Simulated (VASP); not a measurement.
# SnSe2 (P-3m1) in VASP: further runs

Runs on SnSe2. Level: LDA. Tasks: G0W0 quasiparticle levels.

Everything below comes from runs of VASP 6.6.1. Logs are shortened: lines on timing, memory, paths and dates and some standing lists are left out, and cuts for length are marked.

## 1. The cell of the first run

Symmetry: P-3m1, No. 164, trigonal system. The conventional cell has a = 3.825 Å, b = 3.825 Å, c = 6.227 Å, α = 90.00°, β = 90.00°, γ = 120.00°. Sn (site symmetry -3m) has 6 Se at 2.71 Å within 3.6 Å. Se (site symmetry 3m) has 3 Sn at 2.71 Å within 3.6 Å.

## 2. G0W0 quasiparticle levels, LDA

File POSCAR:

```
SnSe2
1.0
    3.8251493193      0.0000000000      0.0000000000
   -1.9125746596      3.3126764838      0.0000000000
    0.0000000000      0.0000000000      6.2270792392
Sn Se
1 2
Direct
    0.0000000000      0.0000000000      0.0000000000
    0.3333333333      0.6666666667      0.2530782152
    0.6666666667      0.3333333333      0.7469217848
```

File INCAR.step1:

```
SYSTEM = SnSe2
PREC     = Accurate       ! precision mode
ENCUT    = 500            ! plane-wave cutoff, eV
EDIFF    = 1E-8           ! SCF threshold, eV
ISMEAR   = 0              ! smearing method
SIGMA    = 0.01           ! smearing width, eV
LREAL    = .FALSE.        ! projectors in reciprocal space
LASPH    = .TRUE.         ! aspherical terms in the spheres
NELM     = 100            ! most SCF steps
ALGO     = Normal         ! electronic algorithm
LWAVE    = .TRUE.         ! write WAVECAR
LCHARG   = .FALSE.        ! write CHGCAR
```

File INCAR.step2:

```
SYSTEM = SnSe2
PREC     = Accurate       ! precision mode
ENCUT    = 500            ! plane-wave cutoff, eV
EDIFF    = 1E-8           ! SCF threshold, eV
ISMEAR   = 0              ! smearing method
SIGMA    = 0.01           ! smearing width, eV
LREAL    = .FALSE.        ! projectors in reciprocal space
LASPH    = .TRUE.         ! aspherical terms in the spheres
NELM     = 1              ! most SCF steps
ALGO     = Exact          ! electronic algorithm
LWAVE    = .TRUE.         ! write WAVECAR
LCHARG   = .FALSE.        ! write CHGCAR
NBANDS   = 219            ! bands
LOPTICS  = .TRUE.         ! frequency-dependent dielectric function
ISTART   = 1
```

File INCAR.step3:

```
SYSTEM = SnSe2
PREC     = Accurate       ! precision mode
ENCUT    = 500            ! plane-wave cutoff, eV
EDIFF    = 1E-8           ! SCF threshold, eV
ISMEAR   = 0              ! smearing method
SIGMA    = 0.01           ! smearing width, eV
LREAL    = .FALSE.        ! projectors in reciprocal space
LASPH    = .TRUE.         ! aspherical terms in the spheres
ALGO     = EVGW0          ! electronic algorithm
LWAVE    = .FALSE.        ! write WAVECAR
LCHARG   = .FALSE.        ! write CHGCAR
NELMGW   = 1            
NBANDS   = 219            ! bands
ENCUTGW  = 60.0           ! cutoff of the response function
NOMEGA   = 48             ! frequency points
PRECFOCK = Fast         
ISTART   = 1            
NBANDSGW = 21
```

File KPOINTS:

```
regular mesh
0
G
  6 6 2
  0 0 0
```

Potentials or basis: VASP PAW LDA potentials, release 64 (Sn_d_GW, Se_GW).

Started as:

```sh
$ cat potpaw_LDA.64/Sn_d_GW/POTCAR potpaw_LDA.64/Se_GW/POTCAR > POTCAR
$ cp INCAR.step1 INCAR
$ mpirun -np 1 vasp_std > vasp.out
$ cp INCAR.step2 INCAR
$ mpirun -np 1 vasp_std > vasp.out
$ cp INCAR.step3 INCAR
$ mpirun -np 1 vasp_std > vasp.out
```

OUTCAR:

```text
SYSTEM = SnSe2
   PREC = Accurate
   ENCUT = 500
   EDIFF = 1E-8
   ISMEAR = 0
   LREAL = .FALSE.
   LASPH = .TRUE.
   NELMGW = 1
   ENCUTGW = 60.0
   PRECFOCK = Fast
   ISTART = 1

 ion  position               nearest neighbor table
   1  0.000  0.000  0.000-   2 2.71   3 2.71   2 2.71   3 2.71   3 2.71   2 2.71
   2  0.333  0.667  0.253-   1 2.71   1 2.71   1 2.71
   3  0.667  0.333  0.747-   1 2.71   1 2.71   1 2.71

  LATTYP: Found a hexagonal cell.
 ALAT       =     3.8251493193
 C/A-ratio  =     1.6279310216

  Lattice vectors:

 A1 = (   3.8251493193,   0.0000000000,   0.0000000000)
 A2 = (  -1.9125746596,   3.3126764838,   0.0000000000)
 A3 = (   0.0000000000,   0.0000000000,   6.2270792392)

Analysis of symmetry for initial positions (statically):
=====================================================================
 Subroutine PRICEL returns:
 Original cell was already a primitive cell.

 Routine SETGRP: Setting up the symmetry group for a
 hexagonal supercell.

 Subroutine GETGRP returns: Found 12 space group operations
 (whereof 12 operations were pure point group operations)
 out of a pool of 24 trial point group operations.

The static configuration has the point symmetry D_3d.

Analysis of symmetry for dynamics (positions and initial velocities):
=====================================================================
 Subroutine PRICEL returns:
 Original cell was already a primitive cell.

 Routine SETGRP: Setting up the symmetry group for a
 hexagonal supercell.

 Subroutine GETGRP returns: Found 12 space group operations
 (whereof 12 operations were pure point group operations)
 out of a pool of 24 trial point group operations.

The dynamic configuration has the point symmetry D_3d.

 Subroutine INISYM returns: Found 12 space group operations
 (whereof 12 operations are pure point group operations),
 and found     1 'primitive' translations

----------------------------------------------------------------------------------------

                                     Primitive cell

  volume of cell :      78.9063

  direct lattice vectors                    reciprocal lattice vectors
     3.825149319  0.000000000  0.000000000     0.261427703  0.150935355  0.000000000
    -1.912574660  3.312676484  0.000000000     0.000000000  0.301870709  0.000000000
     0.000000000  0.000000000  6.227079239     0.000000000  0.000000000  0.160588931

  length of vectors
     3.825149319  3.825149319  6.227079239     0.301870709  0.301870709  0.160588931

  position of ions in fractional coordinates (direct lattice)
     0.000000000  0.000000000  0.000000000
     0.333333333  0.666666667  0.253078215
     0.666666667  0.333333333  0.746921785

  ion indices of the primitive-cell ions
   primitive index   ion index
                 1           1
                 2           2
                 3           3

----------------------------------------------------------------------------------------

 KPOINTS: regular mesh

Automatic generation of k-mesh.
 Grid dimensions read from file:
 generate k-points for:    6    6    2

 Generating k-lattice:

  Cartesian coordinates                     Fractional coordinates (reciprocal lattice)
     0.043571284  0.025155892  0.000000000     0.166666667  0.000000000  0.000000000
     0.000000000  0.050311785  0.000000000     0.000000000  0.166666667  0.000000000
     0.000000000  0.000000000  0.080294466     0.000000000  0.000000000  0.500000000

  Length of vectors
     0.050311785  0.050311785  0.080294466

  Shift w.r.t. Gamma in fractional coordinates (k-lattice)
     0.000000000  0.000000000  0.000000000

 Subroutine IBZKPT returns following result:
 ===========================================

 Found     14 irreducible k-points:

 Following reciprocal coordinates:
            Coordinates               Weight
  0.000000  0.000000  0.000000      1.000000
  0.166667  0.000000  0.000000      6.000000
  0.333333  0.000000  0.000000      6.000000
  0.500000 -0.000000  0.000000      3.000000
  0.166667  0.166667  0.000000      6.000000
  0.333333  0.166667  0.000000     12.000000
  0.333333  0.333333  0.000000      2.000000
  0.000000  0.000000  0.500000      1.000000
  0.166667  0.000000  0.500000      6.000000
  0.333333  0.000000  0.500000      6.000000
  0.500000 -0.000000  0.500000      3.000000
  0.166667  0.166667  0.500000      6.000000
  0.333333  0.166667  0.500000     12.000000
  0.333333  0.333333  0.500000      2.000000
   k-points           NKPTS =     14   k-points in BZ     NKDIM =     72   number of bands    NBANDS=    219
   number of dos      NEDOS =    301   number of ions     NIONS =      3
   total plane-waves  NPLWV =  37632
   dimension x,y,z NGX =    28 NGY =   28 NGZ =   48
   dimension x,y,z NGXF=    56 NGYF=   56 NGZF=   96
   ions per type =               1   2
   NGX,Y,Z   is equivalent  to a cutoff of  12.17, 12.17, 12.81 a.u.
   NGXF,Y,Z  is equivalent  to a cutoff of  24.34, 24.34, 25.63 a.u.
 SYSTEM =  SnSe2
   PREC   = accura    normal or accurate (medium, high low for compatibility)
   ISTART =      1    job   : 0-new  1-cont  2-samecut
   ICHARG =      0    charge: 1-file 2-atom 10-const
   ISPIN  =      1    spin polarized calculation?
   LNONCOLLINEAR =      F non collinear calculations
   LSORBIT =      F    spin-orbit coupling
   LASPH  =      T    aspherical Exc in radial PAW
   ENCUT  =  500.0 eV  36.75 Ry    6.06 a.u.   6.97  6.97 11.35*2*pi/ulx,y,z
   NELM   =     60;   NELMIN=  2; NELMDL=  0     # of ELM steps
   EDIFF  = 0.1E-07   stopping-criterion for ELM
   LREAL  =      F    real-space projection
   EDIFFG = 0.1E-06   stopping-criterion for IOM
   NSW    =      0    number of steps for IOM
   IBRION =     -1    ionic relax: 0-MD 1-quasi-New 2-CG
   NFREE  =      0    steps in history (QN), initial steepest desc. (CG)
   ISIF   =      0    stress and relaxation
   ISYM   =      3    0-nonsym 1-usesym 2-fastsym
   POTIM  = 0.5000    time-step for ionic-motion
   TEBEG  =    0.0;   TEEND  =   0.0 temperature during run
   PSTRESS=    0.0 pullay stress
   NELECT =      26.0000    total number of electrons
   NUPDOWN=      -1.0000    fix difference up-down
   EMIN   =  10.00;   EMAX   =-10.00  energy-range for DOS
   EFERMI =   0.00;   METHOD = LEGACY
   ISMEAR =     0;   SIGMA  =   0.01  broadening in eV -4-tet -1-fermi 0-gaus
   EFERMI_NEDOS =   21; number of points for ismear=-14 and -15
   IALGO  =     38    algorithm
   IMIX   =      4    mixing-type and parameters
     AMIX     =   0.40;   BMIX     =  1.00
     AMIX_MAG =   1.60;   BMIX_MAG =  1.00
  volume/ion in A,a.u.               =      26.30       177.50
  Fermi-wavevector in a.u.,A,eV,Ry     =   1.130738  2.136785 17.395981  1.278569
  Thomas-Fermi vector in A             =   2.267435
   LORBIT       =      0    0 simple, 1 ext, 2 COOP (PROOUT), +10 PAW based schemes
   GGA     = CA    functional components
   LHFCALC =     T    Hartree Fock is set to
   PRECFOCK=fast      Normal, Fast or Accurate (Low or Medium for compatibility)
   ENCUT4O =  -1.0   cutoff for four orbital integrals eV
   NKREDX  =     1    reduce k-point grid by
   NKREDY  =     1    reduce k-point grid by
   NKREDZ  =     1    reduce k-point grid by
   AEXX    =    1.0000 exact exchange contribution
   HFSCREEN=    0.0000 screening length (either q_TF or 0.3 A-1)
   HFSCREENC=   0.0000 screening length for correlation (either q_TF or 0.3 A-1)
   ENCUTFOCK=  -1.0 apply spherical cutoff to Coloumb kernel
   IVDW    =     0    specifies the selected vdW correction
   LEPSILON=     F    determine dielectric tensor
   LRPA    =     F    only Hartree local field effects (RPA)
   LRPAFORCE           =     F    calculate RPA forces
   ENCUTGW             =  60.0    cutoff for response function in eV
   ENCUTGWSOFT         =  48.0    soft cutoff for Coulomb kernel in GW response function in eV
   ENCUTLF             =  -1.0    cutoff for local field effects
   NELMGW              =     1    number of iterations in solving QP/BSE equation
   NELMHF              =     1    number of iterations in the inner HF iteration
   NKREDLFX            =     1    NKREDLFY  =   1   NKREDLFZ  =   1
 non-spin polarized calculation
 Gauss-broadening in eV      SIGMA  =   0.01
  energy-cutoff  :      500.00
  volume of cell :       78.91
 maximum number of plane-waves:      2020
 NGX is ok and might be reduce to    28
  NGX = 16; NGY = 16; NGZ = 28
   NGX = 13   NGY = 13   NGZ = 23
 maximum number of plane-waves:        97
 NGX is ok and might be reduce to    10

 QP shifts <psi_nk| G(iteration)W_0 |psi_nk>: iteration 1
 for sc-GW calculations column KS-energies equals QP-energies in previous step
 and V_xc(KS)=  KS-energies - (<T + V_ion + V_H > + <T+V_H+V_ion>^1  + <V_x>^1)

 k-point   1 :       0.0000    0.0000    0.0000
  band No.  KS-energies  QP-energies   sigma(KS)   V_xc(KS)     V^pw_x(r,r')   Z            occupation Imag(sigma)

      1     -18.1001     -20.4264     -20.7908     -17.4508     -27.0854       0.6965       2.0000       0.3482
      2     -18.1001     -20.4264     -20.7908     -17.4508     -27.0854       0.6965       2.0000       0.3482
      3     -18.0601     -20.3435     -20.7331     -17.4249     -26.9761       0.6902       2.0000       0.2891
      4     -18.0483     -20.3562     -20.7785     -17.4580     -27.0209       0.6950       2.0000       0.2938
      5     -18.0483     -20.3562     -20.7785     -17.4580     -27.0209       0.6950       2.0000       0.2938
      6     -10.7588     -10.5483     -11.9799     -12.3056     -19.6302       0.6466       2.0000       1.5102
[... 13 lines left out ...]
     20      12.0358      12.3832      -9.6234     -10.0740      -4.6676       0.7711       0.0000      -0.2538
     21      12.2269      12.7342      -9.1514      -9.8164      -4.0190       0.7629       0.0000      -0.3617

 k-point   2 :       0.1667    0.0000    0.0000
  band No.  KS-energies  QP-energies   sigma(KS)   V_xc(KS)     V^pw_x(r,r')   Z            occupation Imag(sigma)

      1     -18.1120     -20.4341     -20.7711     -17.4390     -27.0877       0.6969       2.0000       0.3631
      2     -18.0913     -20.4269     -20.8110     -17.4633     -27.1095       0.6977       2.0000       0.3527
      3     -18.0562     -20.3507     -20.7526     -17.4405     -26.9965       0.6928       2.0000       0.2928
      4     -18.0506     -20.3439     -20.7511     -17.4398     -26.9897       0.6926       2.0000       0.2886
      5     -18.0464     -20.3528     -20.7701     -17.4553     -27.0065       0.6958       2.0000       0.2898
      6     -10.4921     -10.2808     -12.0460     -12.3783     -19.6069       0.6357       2.0000       1.4383
[... 13 lines left out ...]
     20      12.2988      12.6302      -9.3455      -9.7767      -4.3277       0.7686       0.0000      -0.2673
     21      12.4179      12.7900      -8.7675      -9.2571      -3.7550       0.7598       0.0000      -0.2852

 k-point   3 :       0.3333    0.0000    0.0000
  band No.  KS-energies  QP-energies   sigma(KS)   V_xc(KS)     V^pw_x(r,r')   Z            occupation Imag(sigma)

      1     -18.1391     -20.4429     -20.7173     -17.4079     -27.0757       0.6961       2.0000       0.3891
      2     -18.0808     -20.4325     -20.8327     -17.4749     -27.1358       0.7004       2.0000       0.3583
      3     -18.0662     -20.3518     -20.7336     -17.4293     -26.9777       0.6917       2.0000       0.2937
      4     -18.0348     -20.3359     -20.7698     -17.4588     -27.0012       0.6950       2.0000       0.2859
      5     -18.0348     -20.3359     -20.7698     -17.4588     -27.0012       0.6950       2.0000       0.2859
      6      -9.7834      -9.5714     -12.2866     -12.6260     -19.5997       0.6245       2.0000       1.2781
[... 13 lines left out ...]
     20      12.6418      12.9999      -8.7639      -9.2372      -3.7877       0.7567       0.0000      -0.2761
     21      13.6626      14.0335      -9.3685      -9.8571      -4.0367       0.7591       0.0000      -0.3461
[... 229 lines left out ...]
      1     -18.1394     -20.4370     -20.7147     -17.4073     -27.0822       0.6947       2.0000       0.3950
      2     -18.0907     -20.4272     -20.8079     -17.4612     -27.1247       0.6981       2.0000       0.3664
      3     -18.0627     -20.3499     -20.7349     -17.4317     -26.9748       0.6924       2.0000       0.2919
      4     -18.0376     -20.3370     -20.7649     -17.4583     -26.9961       0.6954       2.0000       0.2863
      5     -18.0255     -20.3402     -20.7813     -17.4657     -27.0129       0.6981       2.0000       0.2858
      6      -9.1364      -8.9134     -12.6134     -12.9704     -19.6869       0.6248       2.0000       1.1387
[... 13 lines left out ...]
     20      12.7088      13.0941      -9.3381      -9.8462      -4.1300       0.7582       0.0000      -0.2900
     21      13.0329      13.4753      -9.3580      -9.9482      -4.1783       0.7496       0.0000      -0.3527

 k-point  14 :       0.3333    0.3333    0.5000
  band No.  KS-energies  QP-energies   sigma(KS)   V_xc(KS)     V^pw_x(r,r')   Z            occupation Imag(sigma)

      1     -18.1170     -20.4325     -20.7557     -17.4320     -27.1043       0.6967       2.0000       0.3845
      2     -18.1170     -20.4325     -20.7557     -17.4320     -27.1043       0.6967       2.0000       0.3845
      3     -18.0469     -20.3409     -20.7534     -17.4494     -26.9865       0.6943       2.0000       0.2886
      4     -18.0469     -20.3409     -20.7534     -17.4494     -26.9865       0.6943       2.0000       0.2886
      5     -18.0286     -20.3322     -20.7732     -17.4584     -27.0066       0.6950       2.0000       0.2856
      6      -8.7333      -8.5071     -12.8518     -13.2094     -19.8037       0.6327       2.0000       1.0969
[... 13 lines left out ...]
     20      12.1063      12.4972      -9.3984      -9.9122      -4.3000       0.7609       0.0000      -0.2654
     21      12.1403      12.4948      -9.2904      -9.7540      -4.1944       0.7646       0.0000      -0.2610
```

Run time: 24 min. Hardware: 1 thread of AMD EPYC 9R45 (Zen 5), shared host; peak memory 1.5 GiB.

What came out:

```yaml
Quasiparticle_gap: 1.16 eV
Least_direct_quasiparticle_gap: 1.58 eV
Band_gap_of_the_starting_levels_on_the_mesh: 0.67 eV
Least_direct_gap_of_the_starting_levels_on_the_mesh: 0.92 eV
```

Caveat: the k points lie up to 0.50 Å⁻¹ apart; screening cutoff and mesh are small and nothing is extrapolated, so the quasiparticle values aren't converged; spin-orbit coupling is left out, which moves the levels of the heavy elements.

[end of part 1 of 2]

Checking the settings:

The output of one of the VASP runs behind these results (SnSe2, GW on LDA, 6×6×2 mesh) holds a warning:

```
Automatic setting of frequency mesh for GW failed. Frequency mesh
properly not suitable for determining QP energies. Consider
increasing number of kpoints.
```

The frequency grid, with NOMEGA = 48 and OMEGAMAX left to VASP, is too coarse for a Kohn–Sham gap of 0.67 eV. The warning speaks of k-points, but it appears when OMEGAMAX/NOMEGA is more than about half the Kohn–Sham gap, and a denser frequency grid ends it on the same k mesh.

So the calculation was run again with these lines in the INCAR, and nothing else changed:

```
NOMEGA = 112
OMEGAMAX = 30
```

The warning no longer appears. A third run, with NOMEGA = 208, tests whether that is enough.

|  | first run | second run | third run |
| --- | --- | --- | --- |
| quasiparticle gap (eV) | 1.16 | 1.16 | 1.14 |
| least direct quasiparticle gap (eV) | 1.58 | 1.58 | 1.56 |

Here the coarse grid did little harm: the three values of the gap lie within 0.02 eV, and those of the direct gap within 0.02 eV. That could only be known by checking. The k mesh, the bands and the response cutoff are unchanged, so this says nothing about their convergence.

All runs used VASP 6.6.1, the later ones in a build with local bug fixes that don't change this comparison. The second took 17 min on one core of an Intel Xeon 6975P-C, on a shared host.
